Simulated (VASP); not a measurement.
# GaN (Fm-3m) in VASP: settings compared, part 2 of 2

VASP 6.6.1.

## 4. G0W0 quasiparticle levels, PBE

Contents of POSCAR:

```
GaN
1.0
    0.0000000000      2.1085153689      2.1085153689
    2.1085153689      0.0000000000      2.1085153689
    2.1085153689      2.1085153689      0.0000000000
Ga N
1 1
Direct
    0.5000000000      0.5000000000      0.5000000000
    0.0000000000      0.0000000000      0.0000000000
```

Contents of INCAR.step1:

```
PREC     = Accurate       # precision mode
ENCUT    = 500            # plane-wave cutoff, eV
EDIFF    = 1E-8           # SCF threshold, eV
ISMEAR   = 0              # smearing method
SIGMA    = 0.01           # smearing width, eV
LREAL    = F              # projectors in reciprocal space
LASPH    = T              # aspherical terms in the spheres
NELM     = 60             # most SCF steps
ALGO     = Normal         # electronic algorithm
LWAVE    = T              # write WAVECAR
LCHARG   = F              # write CHGCAR
GGA      = PE             # functional
```

Contents of INCAR.step2:

```
PREC     = Accurate       # precision mode
ENCUT    = 500            # plane-wave cutoff, eV
EDIFF    = 1E-8           # SCF threshold, eV
ISMEAR   = 0              # smearing method
SIGMA    = 0.01           # smearing width, eV
LREAL    = F              # projectors in reciprocal space
LASPH    = T              # aspherical terms in the spheres
NELM     = 1              # most SCF steps
ALGO     = Exact          # electronic algorithm
LWAVE    = T              # write WAVECAR
LCHARG   = F              # write CHGCAR
GGA      = PE             # functional
NBANDS   = 39             # bands
LOPTICS  = T              # frequency-dependent dielectric function
ISTART   = 1
```

Contents of INCAR.step3:

```
PREC     = Accurate       # precision mode
ENCUT    = 500            # plane-wave cutoff, eV
EDIFF    = 1E-8           # SCF threshold, eV
ISMEAR   = 0              # smearing method
SIGMA    = 0.01           # smearing width, eV
LREAL    = F              # projectors in reciprocal space
LASPH    = T              # aspherical terms in the spheres
ALGO     = EVGW0          # electronic algorithm
LWAVE    = F              # write WAVECAR
LCHARG   = F              # write CHGCAR
GGA      = PE             # functional
NELMGW   = 1            
NBANDS   = 39             # bands
ENCUTGW  = 100.0          # cutoff of the response function
NOMEGA   = 48             # frequency points
PRECFOCK = Fast         
ISTART   = 1            
NBANDSGW = 17
```

Contents of KPOINTS:

```
Automatic mesh
0
Gamma
  4 4 4
```

Potentials or basis: VASP PAW PBE potentials, release 64 (Ga_d_GW, N_GW).

Run with:

```console
cat potpaw_PBE.64/Ga_d_GW/POTCAR potpaw_PBE.64/N_GW/POTCAR > POTCAR
cp INCAR.step1 INCAR
mpirun -np 1 vasp_std > vasp.out
cp INCAR.step2 INCAR
mpirun -np 1 vasp_std > vasp.out
cp INCAR.step3 INCAR
mpirun -np 1 vasp_std > vasp.out
```

OUTCAR:

```text
PREC = Accurate
   ENCUT = 500
   EDIFF = 1E-8
   ISMEAR = 0
   LREAL = F
   LASPH = T
   GGA = PE
   NELMGW = 1
   ENCUTGW = 100.0
   PRECFOCK = Fast
   ISTART = 1

 ion  position               nearest neighbor table
   1  0.500  0.500  0.500-   2 2.11   2 2.11   2 2.11   2 2.11   2 2.11   2 2.11
   2  0.000  0.000  0.000-   1 2.11   1 2.11   1 2.11   1 2.11   1 2.11   1 2.11

  LATTYP: Found a face centered cubic cell.
 ALAT       =     4.2170307378

  Lattice vectors:

 A1 = (   0.0000000000,   2.1085153689,   2.1085153689)
 A2 = (   2.1085153689,   0.0000000000,   2.1085153689)
 A3 = (   2.1085153689,   2.1085153689,   0.0000000000)

Analysis of symmetry for initial positions (statically):
=====================================================================
 Subroutine PRICEL returns:
 Original cell was already a primitive cell.

 Routine SETGRP: Setting up the symmetry group for a
 face centered cubic supercell.

 Subroutine GETGRP returns: Found 48 space group operations
 (whereof 48 operations were pure point group operations)
 out of a pool of 48 trial point group operations.

The static configuration has the point symmetry O_h .

Analysis of symmetry for dynamics (positions and initial velocities):
=====================================================================
 Subroutine PRICEL returns:
 Original cell was already a primitive cell.

 Routine SETGRP: Setting up the symmetry group for a
 face centered cubic supercell.

 Subroutine GETGRP returns: Found 48 space group operations
 (whereof 48 operations were pure point group operations)
 out of a pool of 48 trial point group operations.

The dynamic configuration has the point symmetry O_h .

 Subroutine INISYM returns: Found 48 space group operations
 (whereof 48 operations are pure point group operations),
[... 77 lines left out ...]
   ENCUT  =  500.0 eV  36.75 Ry    6.06 a.u.   5.44  5.44  5.44*2*pi/ulx,y,z
   NELM   =     60;   NELMIN=  2; NELMDL=  0     # of ELM steps
   EDIFF  = 0.1E-07   stopping-criterion for ELM
   LREAL  =      F    real-space projection
   EDIFFG = 0.1E-06   stopping-criterion for IOM
   NSW    =      0    number of steps for IOM
   IBRION =     -1    ionic relax: 0-MD 1-quasi-New 2-CG
   NFREE  =      0    steps in history (QN), initial steepest desc. (CG)
   ISIF   =      0    stress and relaxation
   ISYM   =      3    0-nonsym 1-usesym 2-fastsym
   POTIM  = 0.5000    time-step for ionic-motion
   TEBEG  =    0.0;   TEEND  =   0.0 temperature during run
   PSTRESS=    0.0 pullay stress
   NELECT =      18.0000    total number of electrons
   NUPDOWN=      -1.0000    fix difference up-down
   EMIN   =  10.00;   EMAX   =-10.00  energy-range for DOS
   EFERMI =   0.00;   METHOD = LEGACY
   ISMEAR =     0;   SIGMA  =   0.01  broadening in eV -4-tet -1-fermi 0-gaus
   EFERMI_NEDOS =   21; number of points for ismear=-14 and -15
   IALGO  =     38    algorithm
   IMIX   =      4    mixing-type and parameters
     AMIX     =   0.40;   BMIX     =  1.00
     AMIX_MAG =   1.60;   BMIX_MAG =  1.00
  volume/ion in A,a.u.               =       9.37        63.26
  Fermi-wavevector in a.u.,A,eV,Ry     =   1.615024  3.051952 35.488097  2.608302
  Thomas-Fermi vector in A             =   2.709838
   LORBIT       =      0    0 simple, 1 ext, 2 COOP (PROOUT), +10 PAW based schemes
   GGA     = PE    functional components
   LHFCALC =     T    Hartree Fock is set to
   PRECFOCK=fast      Normal, Fast or Accurate (Low or Medium for compatibility)
   ENCUT4O =  -1.0   cutoff for four orbital integrals eV
   NKREDX  =     1    reduce k-point grid by
   NKREDY  =     1    reduce k-point grid by
   NKREDZ  =     1    reduce k-point grid by
   AEXX    =    1.0000 exact exchange contribution
   HFSCREEN=    0.0000 screening length (either q_TF or 0.3 A-1)
   HFSCREENC=   0.0000 screening length for correlation (either q_TF or 0.3 A-1)
   ENCUTFOCK=  -1.0 apply spherical cutoff to Coloumb kernel
   IVDW    =     0    specifies the selected vdW correction
   LEPSILON=     F    determine dielectric tensor
   LRPA    =     F    only Hartree local field effects (RPA)
   LRPAFORCE           =     F    calculate RPA forces
   ENCUTGW             = 100.0    cutoff for response function in eV
   ENCUTGWSOFT         =  80.0    soft cutoff for Coulomb kernel in GW response function in eV
   ENCUTLF             =  -1.0    cutoff for local field effects
   NELMGW              =     1    number of iterations in solving QP/BSE equation
   NELMHF              =     1    number of iterations in the inner HF iteration
   NKREDLFX            =     1    NKREDLFY  =   1   NKREDLFZ  =   1
 non-spin polarized calculation
 Gauss-broadening in eV      SIGMA  =   0.01
  energy-cutoff  :      500.00
  volume of cell :       18.75
 maximum number of plane-waves:       531
 NGX is ok and might be reduce to    24
  NGX = 12; NGY = 12; NGZ = 12
   NGX = 11   NGY = 11   NGZ = 11
 maximum number of plane-waves:        51
 NGX is ok and might be reduce to    10

 QP shifts <psi_nk| G(iteration)W_0 |psi_nk>: iteration 1
 for sc-GW calculations column KS-energies equals QP-energies in previous step
 and V_xc(KS)=  KS-energies - (<T + V_ion + V_H > + <T+V_H+V_ion>^1  + <V_x>^1)

 k-point   1 :       0.0000    0.0000    0.0000
  band No.  KS-energies  QP-energies   sigma(KS)   V_xc(KS)     V^pw_x(r,r')   Z            occupation Imag(sigma)

      1      -9.5544     -10.3141     -15.5970     -14.5245     -24.3765       0.7083       2.0000       1.4465
      2      -6.3393      -9.5313     -25.9905     -21.6467     -34.9668       0.7349       2.0000       0.2399
      3      -6.3393      -9.5313     -25.9905     -21.6467     -34.9668       0.7349       2.0000       0.2399
      4      -6.3393      -9.5313     -25.9905     -21.6467     -34.9668       0.7349       2.0000       0.2399
      5      -6.2413      -9.5192     -26.3067     -21.8506     -35.4549       0.7356       2.0000       0.2881
      6      -6.2413      -9.5192     -26.3067     -21.8506     -35.4549       0.7356       2.0000       0.2881
[... 143 lines left out ...]
      3      -6.3318      -9.4950     -25.8499     -21.5467     -34.8067       0.7351       2.0000       0.2497
      4      -6.3150      -9.5251     -26.0805     -21.7032     -35.2414       0.7333       2.0000       0.3137
      5      -6.0538      -9.2913     -26.3738     -21.9805     -35.3906       0.7369       2.0000       0.2339
      6      -3.4507      -5.1081     -22.0725     -19.8340     -30.3625       0.7404       2.0000       0.6067
[... 9 lines left out ...]
     16      35.0817      36.5636     -12.6560     -14.4328      -5.9185       0.8340       0.0000      -1.4682
     17      37.5524      39.1184     -12.3868     -14.2965      -4.6380       0.8200       0.0000      -1.9120
```

OUTCAR.step1:

```text
PREC = Accurate
   ENCUT = 500
   EDIFF = 1E-8
   ISMEAR = 0
   LREAL = F
   LASPH = T
[... 329 lines left out ...]
 -----------------------------------------------------------------------------------
      2.10852      2.10852      2.10852         0.000000     -0.000000      0.000000
      0.00000      0.00000      0.00000         0.000000      0.000000      0.000000
 -----------------------------------------------------------------------------------
    total drift:                                0.000000     -0.000000      0.000000

  FREE ENERGIE OF THE ION-ELECTRON SYSTEM (eV)
  ---------------------------------------------------
  free  energy   TOTEN  =       -11.0528747440 eV

  energy  without entropy=      -11.0528747440  energy(sigma->0) =      -11.05287474
```

OUTCAR.step2:

```text
PREC = Accurate
   ENCUT = 500
   EDIFF = 1E-8
   ISMEAR = 0
   LREAL = F
[... 729 lines left out ...]
     0.00000    12.60974    12.60974    12.60974    -0.00000    -0.00000     0.00000
     1.08025    13.27582    13.27582    13.27582    -0.00000    -0.00000     0.00000
     2.16050    16.72335    16.72335    16.72335    -0.00000    -0.00000     0.00000
     3.24075    15.44458    15.44458    15.44458    -0.00000    -0.00000     0.00000
     4.32100    14.78693    14.78693    14.78693    -0.00000    -0.00000     0.00000
     5.40125     1.23082     1.23082     1.23082     0.00000     0.00000     0.00000
[... 92 lines left out ...]
   105.86443     0.91072     0.91072     0.91072     0.00000     0.00000    -0.00000
   106.94468     0.91294     0.91294     0.91294     0.00000     0.00000    -0.00000
```

Wall time 25 s (1 thread of Intel Xeon Platinum 8488C (Sapphire Rapids), shared host); peak memory 0.18 GiB.

Results:

- Band gap on the k mesh, mean-field level: 0.72 eV, indirect (least direct gap 2.80 eV)
- Quasiparticle gap: 1.61 eV
- Least direct quasiparticle gap: 3.77 eV

Caveat: the k points lie up to 0.65 Å⁻¹ apart; screening cutoff and mesh are small and nothing is extrapolated, so the quasiparticle values aren't converged. A k mesh can miss the band edges.

Checking the settings:

There is a warning in the output of one of the VASP runs behind these results (GaN, GW on PBE, 4×4×4 mesh):

```
Automatic setting of frequency mesh for GW failed. Frequency mesh
properly not suitable for determining QP energies. Consider
increasing number of kpoints.
```

The frequency grid, with NOMEGA = 48 and OMEGAMAX left to VASP, is too coarse for a Kohn–Sham gap of 0.72 eV. The warning speaks of k-points, but it appears when OMEGAMAX/NOMEGA is more than about half the Kohn–Sham gap, and a denser frequency grid ends it on the same k mesh.

The run was repeated with these lines in the INCAR, all else as before:

```
NOMEGA = 96
OMEGAMAX = 30
```

The warning no longer appears. A third run, with NOMEGA = 192, tests whether that is enough.

|  | first run | second run | third run |
| --- | --- | --- | --- |
| quasiparticle gap (eV) | 1.61 | 1.63 | 1.60 |
| least direct quasiparticle gap (eV) | 3.77 | 3.76 | 3.74 |

Here the coarse grid did little harm: the three values of the gap lie within 0.03 eV, and those of the direct gap within 0.03 eV. That could only be known by checking. The k mesh, the bands and the response cutoff are unchanged, so this says nothing about their convergence.

All runs used VASP 6.6.1, the later ones in a build with local bug fixes that don't change this comparison. The second took 22 s on one core of an Intel Xeon 6975P-C, on a shared host.
